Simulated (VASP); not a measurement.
# SiB5 (F-43m) in VASP: further runs

Runs on SiB5. Level: PBE. Tasks: single point, relaxation of cell and atoms.

Program: VASP 6.6.1. These are calculated values, not measurements. Logs are shortened: lines on timing, memory, paths and dates and some standing lists are left out, and cuts for length are marked.

## 1. The cell of the first run

The structure is cubic, space group F-43m (No. 216). The conventional cell has a = 5.556 Å, b = 5.556 Å, c = 5.556 Å, α = 90.00°, β = 90.00°, γ = 90.00°. Within 3.1 Å of Si (site symmetry -43m) lie 16 B at 2.31 to 2.41 Å. Within 3.0 Å of B (site symmetry -43m) lie 12 B at 2.30 Å and 4 Si at 2.41 Å. B (site symmetry 3m) has 9 B at 1.92 to 2.30 Å and 3 Si at 2.31 Å within 2.5 Å.

## 2. Single point, PBE

Contents of INCAR:

```
SYSTEM = SiB5
PREC     = Accurate       ! precision mode
ENCUT    = 500            ! plane-wave cutoff, eV
EDIFF    = 1E-6           ! SCF threshold, eV
ISMEAR   = 0              ! smearing method
SIGMA    = 0.1            ! smearing width, eV
LREAL    = .FALSE.        ! projectors in reciprocal space
LASPH    = .TRUE.         ! aspherical terms in the spheres
NELM     = 120            ! most SCF steps
ALGO     = Normal         ! electronic algorithm
ISIF     = 2              ! what is computed and relaxed
LWAVE    = .FALSE.        ! write WAVECAR
LCHARG   = .FALSE.        ! write CHGCAR
GGA      = PE             ! functional
NBANDS   = 18             ! bands
GGA_COMPAT= .FALSE.
```

Contents of KPOINTS:

```
regular mesh
0
G
  12 12 12
  0 0 0
```

Contents of POSCAR:

```
SiB5
1.0
    0.0000000000      2.7780736118      2.7780736118
    2.7780736118      0.0000000000      2.7780736118
    2.7780736118      2.7780736118      0.0000000000
Si B
1 5
Direct
    0.0000000000      0.0000000000      0.0000000000
    0.7500000000      0.7500000000      0.7500000000
    0.3778712173      0.3778712173      0.8663863481
    0.3778712173      0.8663863481      0.3778712173
    0.3778712173      0.3778712173      0.3778712173
    0.8663863481      0.3778712173      0.3778712173
```

Potentials or basis: VASP PAW PBE potentials, release 64 (Si, B).

Run with:

```
cat potpaw_PBE.64/Si/POTCAR potpaw_PBE.64/B/POTCAR > POTCAR
mpirun -np 1 vasp_std > vasp.out
```

OUTCAR:

```text
SYSTEM = SiB5
   PREC = Accurate
   ENCUT = 500
   EDIFF = 1E-6
   ISMEAR = 0
   LREAL = .FALSE.
   LASPH = .TRUE.
   NELM = 120
   ISIF = 2
   GGA = PE

 ion  position               nearest neighbor table
   1  0.000  0.000  0.000-   3 2.31   4 2.31   6 2.31   5 2.31   5 2.31   5 2.31   3 2.31   4 2.31
                             6 2.31   3 2.31   4 2.31   6 2.31   2 2.41   2 2.41   2 2.41   2 2.41
   2  0.750  0.750  0.750-   1 2.41   1 2.41   1 2.41   1 2.41
   3  0.378  0.378  0.866-   4 1.92   5 1.92   6 1.92   5 2.01   4 2.01   6 2.01   1 2.31   1 2.31
                             1 2.31
   4  0.378  0.866  0.378-   3 1.92   5 1.92   6 1.92   3 2.01   5 2.01   6 2.01   1 2.31   1 2.31
                             1 2.31
   5  0.378  0.378  0.378-   3 1.92   4 1.92   6 1.92   3 2.01   4 2.01   6 2.01   1 2.31   1 2.31
                             1 2.31
   6  0.866  0.378  0.378-   3 1.92   4 1.92   5 1.92   5 2.01   3 2.01   4 2.01   1 2.31   1 2.31
                             1 2.31

  LATTYP: Found a face centered cubic cell.
 ALAT       =     5.5561472236

  Lattice vectors:

 A1 = (   0.0000000000,   2.7780736118,   2.7780736118)
 A2 = (   2.7780736118,   0.0000000000,   2.7780736118)
 A3 = (   2.7780736118,   2.7780736118,   0.0000000000)

Analysis of symmetry for initial positions (statically):
=====================================================================
 Subroutine PRICEL returns:
 Original cell was already a primitive cell.

 Routine SETGRP: Setting up the symmetry group for a
 face centered cubic supercell.

 Subroutine GETGRP returns: Found 24 space group operations
 (whereof 24 operations were pure point group operations)
 out of a pool of 48 trial point group operations.

The static configuration has the point symmetry T_d .

Analysis of symmetry for dynamics (positions and initial velocities):
=====================================================================
 Subroutine PRICEL returns:
 Original cell was already a primitive cell.

 Routine SETGRP: Setting up the symmetry group for a
 face centered cubic supercell.

 Subroutine GETGRP returns: Found 24 space group operations
 (whereof 24 operations were pure point group operations)
 out of a pool of 48 trial point group operations.

The dynamic configuration has the point symmetry T_d .

 Subroutine INISYM returns: Found 24 space group operations
[... 107 lines left out ...]
   EDIFFG = 0.1E-04   stopping-criterion for IOM
   NSW    =      0    number of steps for IOM
   IBRION =     -1    ionic relax: 0-MD 1-quasi-New 2-CG
   NFREE  =      0    steps in history (QN), initial steepest desc. (CG)
   ISIF   =      2    stress and relaxation
   ISYM   =      2    0-nonsym 1-usesym 2-fastsym
   POTIM  = 0.5000    time-step for ionic-motion
   TEBEG  =    0.0;   TEEND  =   0.0 temperature during run
   PSTRESS=    0.0 pullay stress
   NELECT =      19.0000    total number of electrons
   NUPDOWN=      -1.0000    fix difference up-down
   EMIN   =  10.00;   EMAX   =-10.00  energy-range for DOS
   EFERMI =   0.00;   METHOD = LEGACY
   ISMEAR =     0;   SIGMA  =   0.10  broadening in eV -4-tet -1-fermi 0-gaus
   EFERMI_NEDOS =   21; number of points for ismear=-14 and -15
   IALGO  =     38    algorithm
   IMIX   =      4    mixing-type and parameters
     AMIX     =   0.40;   BMIX     =  1.00
     AMIX_MAG =   1.60;   BMIX_MAG =  1.00
  volume/ion in A,a.u.               =       7.15        48.23
  Fermi-wavevector in a.u.,A,eV,Ry     =   1.248070  2.358510 21.193506  1.557679
  Thomas-Fermi vector in A             =   2.382173
   LORBIT       =      0    0 simple, 1 ext, 2 COOP (PROOUT), +10 PAW based schemes
   GGA     = PE    functional components
   LHFCALC =     F    Hartree Fock is set to
   AEXX    =    0.0000 exact exchange contribution
   IVDW    =     0    specifies the selected vdW correction
   LEPSILON=     F    determine dielectric tensor
   LRPA    =     F    only Hartree local field effects (RPA)
 non-spin polarized calculation
 Gauss-broadening in eV      SIGMA  =   0.10
  energy-cutoff  :      500.00
  volume of cell :       42.88
 maximum number of plane-waves:      1113
 NGX is ok and might be reduce to    30

 number of electron      19.0000000 magnetization

 Free energy of the ion-electron system (eV)
  ---------------------------------------------------
  ext. energy  EPLUGINS =         0.00000000
  ---------------------------------------------------
  free energy    TOTEN  =       -30.13524253 eV

  energy without entropy =      -30.12665539  energy(sigma->0) =      -30.13094896

 E-fermi :  10.7566     XC(G=0): -12.5943

 val. band max:       10.7456809645   @ k =   0.4167   0.4167   0.0000
 cond. band min:      10.7571313680   @ k =  -0.3333   0.3333   0.0833
 fundamental gap:      0.0114504035
 Fermi energy:        10.7565798682

 k-point     1 :       0.0000    0.0000    0.0000
  band No.  band energies     occupation
      1      -7.2841      2.00000
      2       1.5504      2.00000
      3       3.5827      2.00000
      4       3.5827      2.00000
      5       3.5827      2.00000
      6       6.5734      2.00000
[... 481 lines left out ...]
      5       2.4560      2.00000
      6       5.7946      2.00000
[... 10 lines left out ...]
     17      17.7023      0.00000
     18      18.8932      0.00000

 [... further k-points ...]

------------------------ aborting loop because EDIFF is reached ----------------------------------------

  FORCE on cell =-STRESS in cart. coord.  units (eV):
  Direction    XX          YY          ZZ          XY          YZ          ZX
  --------------------------------------------------------------------------------------
  -------------------------------------------------------------------------------------
  Total       -0.0521850     -0.0521850     -0.0521850      0.0000000      0.0000000      0.0000000
  in kB       -1.9498238     -1.9498238     -1.9498238      0.0000000      0.0000000      0.0000000
  external PRESSURE =      -1.9498238 kB  Pullay stress =       0.0000000 kB

 VOLUME and BASIS-vectors are now :
 -----------------------------------------------------------------------------
  energy-cutoff  :      500.00
  volume of cell :       42.88
      direct lattice vectors                 reciprocal lattice vectors
     0.000000000  2.778073612  2.778073612    -0.179980832  0.179980832  0.179980832
     2.778073612  0.000000000  2.778073612     0.179980832 -0.179980832  0.179980832
     2.778073612  2.778073612  0.000000000     0.179980832  0.179980832 -0.179980832

 POSITION                                       TOTAL-FORCE (eV/Angst)
 -----------------------------------------------------------------------------------
      0.00000      0.00000      0.00000         0.000000      0.000000      0.000000
      4.16711      4.16711      4.16711         0.000000     -0.000000      0.000000
      3.45664      3.45664      2.09951        -0.000780     -0.000780      0.000780
      3.45664      2.09951      3.45664        -0.000780      0.000780     -0.000780
      2.09951      2.09951      2.09951         0.000780      0.000780      0.000780
      2.09951      3.45664      3.45664         0.000780     -0.000780     -0.000780
 -----------------------------------------------------------------------------------
    total drift:                                0.000000      0.000000     -0.000000

  FREE ENERGIE OF THE ION-ELECTRON SYSTEM (eV)
  ---------------------------------------------------
  free  energy   TOTEN  =       -30.1352425339 eV

  energy  without entropy=      -30.1266553940  energy(sigma->0) =      -30.13094896
```

OSZICAR:

```text
N       E                     dE             d eps       ncg     rms          rms(c)
DAV:   1     0.256211869143E+02    0.25621E+02   -0.80960E+03  2600   0.883E+02
DAV:   2    -0.286832420466E+02   -0.54304E+02   -0.51532E+02  3232   0.168E+02
DAV:   3    -0.306764031555E+02   -0.19932E+01   -0.19395E+01  3624   0.258E+01
DAV:   4    -0.306893580650E+02   -0.12955E-01   -0.12926E-01  3288   0.201E+00
DAV:   5    -0.306894443645E+02   -0.86299E-04   -0.86231E-04  3568   0.154E-01    0.627E+00
DAV:   6    -0.301696508193E+02    0.51979E+00   -0.11113E+00  3432   0.528E+00    0.342E+00
DAV:   7    -0.301418963606E+02    0.27754E-01   -0.13656E-01  3534   0.200E+00    0.142E+00
DAV:   8    -0.301360514444E+02    0.58449E-02   -0.51521E-03  3250   0.483E-01    0.372E-01
DAV:   9    -0.301352625869E+02    0.78886E-03   -0.41922E-04  3386   0.147E-01    0.898E-02
DAV:  10    -0.301352474101E+02    0.15177E-04   -0.79795E-05  3450   0.557E-02    0.275E-02
DAV:  11    -0.301352426545E+02    0.47556E-05   -0.12430E-05  3428   0.199E-02    0.893E-03
DAV:  12    -0.301352425339E+02    0.12060E-06   -0.52030E-07  1724   0.517E-03
   1 F= -.30135243E+02 E0= -.30130949E+02  d E =-.858714E-02
```

It took 59 s on 1 thread of Intel Xeon 8481C, shared host; peak memory 0.19 GiB.

Results:

| Quantity | Value |
| --- | --- |
| Free energy | -30.1352 eV |
| Pressure | -0.2 GPa |
| Band gap on the k mesh | zero (an odd number of electrons rules out a gap without spin polarisation) |

Caveat: an odd number of electrons without spin polarisation forces a metal; a magnetic or distorted state may lie lower.

## 3. Relaxation of cell and atoms, PBE

This run uses another cell than the first one, of 8.44 Å³/atom.

Contents of INCAR:

```
PREC = Accurate ; ENCUT = 500
EDIFF = 1E-7 ; ISMEAR = 0
SIGMA = 0.1 ; LREAL = False
LASPH = True ; NELM = 120
ALGO = Normal ; ISIF = 3
LWAVE = False ; LCHARG = False
GGA = PE ; IBRION = 2
NSW = 90 ; EDIFFG = -0.04
GGA_COMPAT = False ; NELMIN = 4
```

Contents of KPOINTS:

```
Automatic mesh
0
Gamma
  6 6 6
```

Contents of POSCAR:

```
SiB5
1.0
    0.0000000000      2.9362054800      2.9362054800
    2.9362054800      0.0000000000      2.9362054800
    2.9362054800      2.9362054800      0.0000000000
Si B
1 5
Direct
    0.0000000000      0.0000000000      0.0000000000
    0.2500000000      0.2500000000      0.2500000000
    0.1277616000      0.6240794700      0.6240794700
    0.6240794700      0.6240794700      0.6240794700
    0.6240794700      0.6240794700      0.1277616000
    0.6240794700      0.1277616000      0.6240794700
```

Potentials or basis: VASP PAW PBE potentials, release 64 (Si, B).

Run with:

```
cat potpaw_PBE.64/Si/POTCAR potpaw_PBE.64/B/POTCAR > POTCAR
mpirun -np 1 vasp_std > vasp.out
```

Run time: 57 s. Hardware: 1 thread of Intel Xeon 8481C, shared host; peak memory 0.16 GiB.

The run converged. Its results:

```yaml
Free_energy: -30.1566 eV
Relaxed_volume: 7.20 Å³/atom
Relaxed_cell: a = 3.939 Å, b = 3.939 Å, c = 3.939 Å, α = 60.00°, β = 60.00°, γ = 60.00°
Space_group_after_relaxing_to_0.1_Å: F-43m (No. 216)
Energy_gained_by_relaxing: 104.6 meV/atom
Ionic_steps: 6
Pressure_after_relaxing: 0.1 GPa
Largest_force_after_relaxing: 0.006 eV/Å
```

Forces on the atoms (eV/Å):
```
Si   0.000  0.000  0.000
B    0.000  0.000  0.000
B    0.003 -0.003 -0.003
B    0.003  0.003  0.003
B   -0.003 -0.003  0.003
B   -0.003  0.003 -0.003
```

The path:
```csv
step,energy change (eV),largest force (eV/Å),pressure (GPa),volume (Å³)
1,0.0000,0.3570,-21.72,50.63
2,-0.6172,0.1805,1.64,42.70
3,-0.6185,0.1947,0.37,42.98
4,-0.6183,0.2019,-0.27,43.12
5,-0.6244,0.1259,-0.17,43.16
6,-0.6277,0.0057,0.11,43.21
```

Final structure:
```cif
data_structure
_symmetry_space_group_name_H-M 'P 1'
_symmetry_Int_Tables_number 1
_cell_length_a 3.9387
_cell_length_b 3.9387
_cell_length_c 3.9387
_cell_angle_alpha 60.000
_cell_angle_beta 60.000
_cell_angle_gamma 60.000
_cell_volume 43.21
loop_
_atom_site_label
_atom_site_type_symbol
_atom_site_fract_x
_atom_site_fract_y
_atom_site_fract_z
_atom_site_occupancy
Si1 Si 0.00000 0.00000 0.00000 1
B1 B 0.25000 0.25000 0.25000 1
B2 B 0.13956 0.62015 0.62015 1
B3 B 0.62015 0.62015 0.62015 1
B4 B 0.62015 0.62015 0.13956 1
B5 B 0.62015 0.13956 0.62015 1
```

Levels at points of the mesh, in eV from the Fermi level:
```
           k point  band 6  band 7  band 8  band 9  band 10  band 11  band 12  band 13
(0.00, 0.00, 0.00)   -4.38   -4.38   -4.38   -4.03    -3.15    -3.15    -0.27    -0.27
(0.50, 0.00, 0.00)   -6.52   -6.52   -4.62    0.01     0.01     0.36     2.23     2.63
(0.50, 0.50, 0.00)   -9.75    0.48    1.03    1.19     1.19     1.23     2.07     3.51
```

Caveat: the highest band isn't always empty, so the run may have too few bands.

## 4. Single point, PBE

Contents of INCAR:

```
  PREC = Accurate
  ENCUT = 500
  EDIFF = 1E-6
  ISMEAR = 0
  SIGMA = 0.1
  LREAL = F
  LASPH = T
  NELM = 120
  ALGO = Normal
  ISIF = 2
  LWAVE = F
  LCHARG = F
  GGA = PE
  NBANDS = 18
  GGA_COMPAT = F
```

Contents of KPOINTS:

```
regular mesh
0
Gamma
  12 12 12
```

Contents of POSCAR:

```
SiB5
1.0
    0.0000000000      2.7778047783      2.7778047783
    2.7778047783      0.0000000000      2.7778047783
    2.7778047783      2.7778047783      0.0000000000
Si B
1 5
Direct
    0.0000000000      0.0000000000      0.0000000000
    0.7500000000      0.7500000000      0.7500000000
    0.3778818005      0.3778818005      0.8663545985
    0.3778818005      0.8663545985      0.3778818005
    0.3778818005      0.3778818005      0.3778818005
    0.8663545985      0.3778818005      0.3778818005
```

Potentials or basis: VASP PAW PBE potentials, release 64 (Si, B).

Run with:

```
cat potpaw_PBE.64/Si/POTCAR potpaw_PBE.64/B/POTCAR > POTCAR
mpirun -np 1 vasp_std > vasp.out
```

OUTCAR:

```text
PREC = Accurate
   ENCUT = 500
   EDIFF = 1E-6
   ISMEAR = 0
   LREAL = F
   LASPH = T
   NELM = 120
   ISIF = 2
   GGA = PE

 ion  position               nearest neighbor table
   1  0.000  0.000  0.000-   3 2.31   4 2.31   6 2.31   4 2.31   5 2.31   6 2.31   3 2.31   5 2.31
                             6 2.31   3 2.31   4 2.31   5 2.31   2 2.41   2 2.41   2 2.41   2 2.41
   2  0.750  0.750  0.750-   1 2.41   1 2.41   1 2.41   1 2.41
   3  0.378  0.378  0.866-   4 1.92   5 1.92   6 1.92   5 2.01   4 2.01   6 2.01   1 2.31   1 2.31
                             1 2.31
   4  0.378  0.866  0.378-   3 1.92   5 1.92   6 1.92   3 2.01   5 2.01   6 2.01   1 2.31   1 2.31
                             1 2.31
   5  0.378  0.378  0.378-   3 1.92   4 1.92   6 1.92   3 2.01   4 2.01   6 2.01   1 2.31   1 2.31
                             1 2.31
   6  0.866  0.378  0.378-   3 1.92   4 1.92   5 1.92   5 2.01   3 2.01   4 2.01   1 2.31   1 2.31
                             1 2.31

  LATTYP: Found a face centered cubic cell.
 ALAT       =     5.5556095566

  Lattice vectors:

 A1 = (   0.0000000000,   2.7778047783,   2.7778047783)
 A2 = (   2.7778047783,   0.0000000000,   2.7778047783)
 A3 = (   2.7778047783,   2.7778047783,   0.0000000000)

[... 191 lines left out ...]
  band No.  band energies     occupation
      1      -7.2837      2.00000
      2       1.5516      2.00000
      3       3.5845      2.00000
      4       3.5845      2.00000
      5       3.5845      2.00000
      6       6.5763      2.00000
[... 481 lines left out ...]
      5       2.4577      2.00000
      6       5.7970      2.00000
[... 10 lines left out ...]
     17      17.7078      0.00000
     18      18.8995      0.00000

 [... further k-points ...]

------------------------ aborting loop because EDIFF is reached ----------------------------------------

  FORCE on cell =-STRESS in cart. coord.  units (eV):
  Direction    XX          YY          ZZ          XY          YZ          ZX
  --------------------------------------------------------------------------------------
  -------------------------------------------------------------------------------------
  Total       -0.0365236     -0.0365236     -0.0365236      0.0000000      0.0000000     -0.0000000
  in kB       -1.3650507     -1.3650507     -1.3650507      0.0000000      0.0000000     -0.0000000
  external PRESSURE =      -1.3650507 kB  Pullay stress =       0.0000000 kB

 VOLUME and BASIS-vectors are now :
 -----------------------------------------------------------------------------
  energy-cutoff  :      500.00
  volume of cell :       42.87
      direct lattice vectors                 reciprocal lattice vectors
     0.000000000  2.777804778  2.777804778    -0.179998250  0.179998250  0.179998250
     2.777804778  0.000000000  2.777804778     0.179998250 -0.179998250  0.179998250
     2.777804778  2.777804778  0.000000000     0.179998250  0.179998250 -0.179998250

 POSITION                                       TOTAL-FORCE (eV/Angst)
 -----------------------------------------------------------------------------------
      0.00000      0.00000      0.00000         0.000000      0.000000      0.000000
      4.16671      4.16671      4.16671         0.000000      0.000000      0.000000
      3.45625      3.45625      2.09936         0.000221      0.000221     -0.000221
      3.45625      2.09936      3.45625         0.000221     -0.000221      0.000221
      2.09936      2.09936      2.09936        -0.000221     -0.000221     -0.000221
      2.09936      3.45625      3.45625        -0.000221      0.000221      0.000221
 -----------------------------------------------------------------------------------
    total drift:                                0.000000      0.000000     -0.000000

  FREE ENERGIE OF THE ION-ELECTRON SYSTEM (eV)
  ---------------------------------------------------
  free  energy   TOTEN  =       -30.1352495603 eV

  energy  without entropy=      -30.1266745500  energy(sigma->0) =      -30.13096206
```

OSZICAR:

```text
N       E                     dE             d eps       ncg     rms          rms(c)
DAV:   1     0.268622215174E+02    0.26862E+02   -0.80757E+03  2592   0.883E+02
DAV:   2    -0.286488340161E+02   -0.55511E+02   -0.52772E+02  3252   0.171E+02
DAV:   3    -0.306768100061E+02   -0.20280E+01   -0.19821E+01  3684   0.261E+01
DAV:   4    -0.306898458058E+02   -0.13036E-01   -0.12987E-01  3256   0.204E+00
DAV:   5    -0.306899322711E+02   -0.86465E-04   -0.86330E-04  3544   0.150E-01    0.627E+00
DAV:   6    -0.301697248042E+02    0.52021E+00   -0.11109E+00  3444   0.528E+00    0.342E+00
DAV:   7    -0.301419056618E+02    0.27819E-01   -0.13646E-01  3540   0.200E+00    0.142E+00
DAV:   8    -0.301360587969E+02    0.58469E-02   -0.51766E-03  3144   0.483E-01    0.372E-01
DAV:   9    -0.301352698068E+02    0.78899E-03   -0.41680E-04  3336   0.147E-01    0.898E-02
DAV:  10    -0.301352543618E+02    0.15445E-04   -0.79199E-05  3440   0.557E-02    0.276E-02
DAV:  11    -0.301352496886E+02    0.46732E-05   -0.12294E-05  3406   0.198E-02    0.910E-03
DAV:  12    -0.301352495603E+02    0.12829E-06   -0.52076E-07  1708   0.516E-03
   1 F= -.30135250E+02 E0= -.30130962E+02  d E =-.857501E-02
```

Run time: 53 s. Hardware: 1 thread of Intel Xeon 8481C, shared host; peak memory 0.19 GiB.

Results:

```
Free energy            : -30.1352 eV
Pressure               : -0.1 GPa
Band gap on the k mesh : zero (an odd number of electrons rules out a gap without spin polarisation)
```

Caveat: an odd number of electrons without spin polarisation forces a metal; a magnetic or distorted state may lie lower.

## 5. Overview

| task | cell | k mesh | gap on the mesh (eV) | pressure (GPa) |
| --- | --- | --- | --- | --- |
| single point | a = 3.929 Å, angles 60.0°, 6 atoms, atomic positions A | 12 × 12 × 12 | none | -0.2 |
| relaxation of cell and atoms | relaxed from a = 4.152 Å, angles 60.0°, 6 atoms, atomic positions B | 6 × 6 × 6 | - | 0.1 |
| single point | a = 3.928 Å, angles 60.0°, 6 atoms, atomic positions A | 12 × 12 × 12 | none | -0.1 |

Alike in all rows: level PBE; potentials or basis VASP PAW PBE potentials, release 64 (Si, B); no spin polarisation; cutoff (eV) 500; smearing gaussian 0.1 eV.

Caveats: an odd number of electrons without spin polarisation forces a metal (at least some runs); a magnetic or distorted state may lie lower (at least some runs); the highest band isn't always empty, so the run may have too few bands (at least some runs).

Total energies depend on the potentials used, so only differences within one code and one set of settings carry meaning.

The «fundamental gap» in VASP's log is the distance between the sampled levels on either side of the Fermi energy, which even a metal has on a finite mesh.

Refining the calculation:

There is a warning in the output of one of the VASP runs behind these results (SiB5, PBE, 6×6×6 mesh):

```
Your highest band is occupied at some k-points! Unless you are
performing a calculation for an insulator or semiconductor, without
unoccupied bands, you have included TOO FEW BANDS!! Please increase
the parameter NBANDS in file INCAR to ensure that the highest band
is unoccupied at all k-points. It is always recommended to include
a few unoccupied bands to accelerate the convergence of
molecular-dynamics runs (even for insulators or semiconductors),
since the presence of unoccupied bands improves wavefunction
prediction and helps to suppress 'band-crossings'.
```

With 13 bands the highest one wasn't always empty. A run without an empty band can't tell whether further states should be occupied, and if they should, its results are off.

So the calculation was run again with this line in the INCAR, all else as before:

```
NBANDS = 19
```

The warning no longer appears.

|  | first run | second run |
| --- | --- | --- |
| energy per atom, σ → 0 (eV) | -5.0245 | -5.0249 |
| relaxed volume per atom (Å³) | 7.20 | 7.20 |
| relaxed length of the first cell vector (Å) | 3.939 | 3.939 |

Here the values hardly move, which could only be known by checking.

Both runs used VASP 6.6.1, the later one in a build with local bug fixes. The second took 39 s on one core of an Intel Xeon 6975P-C, on a shared host.
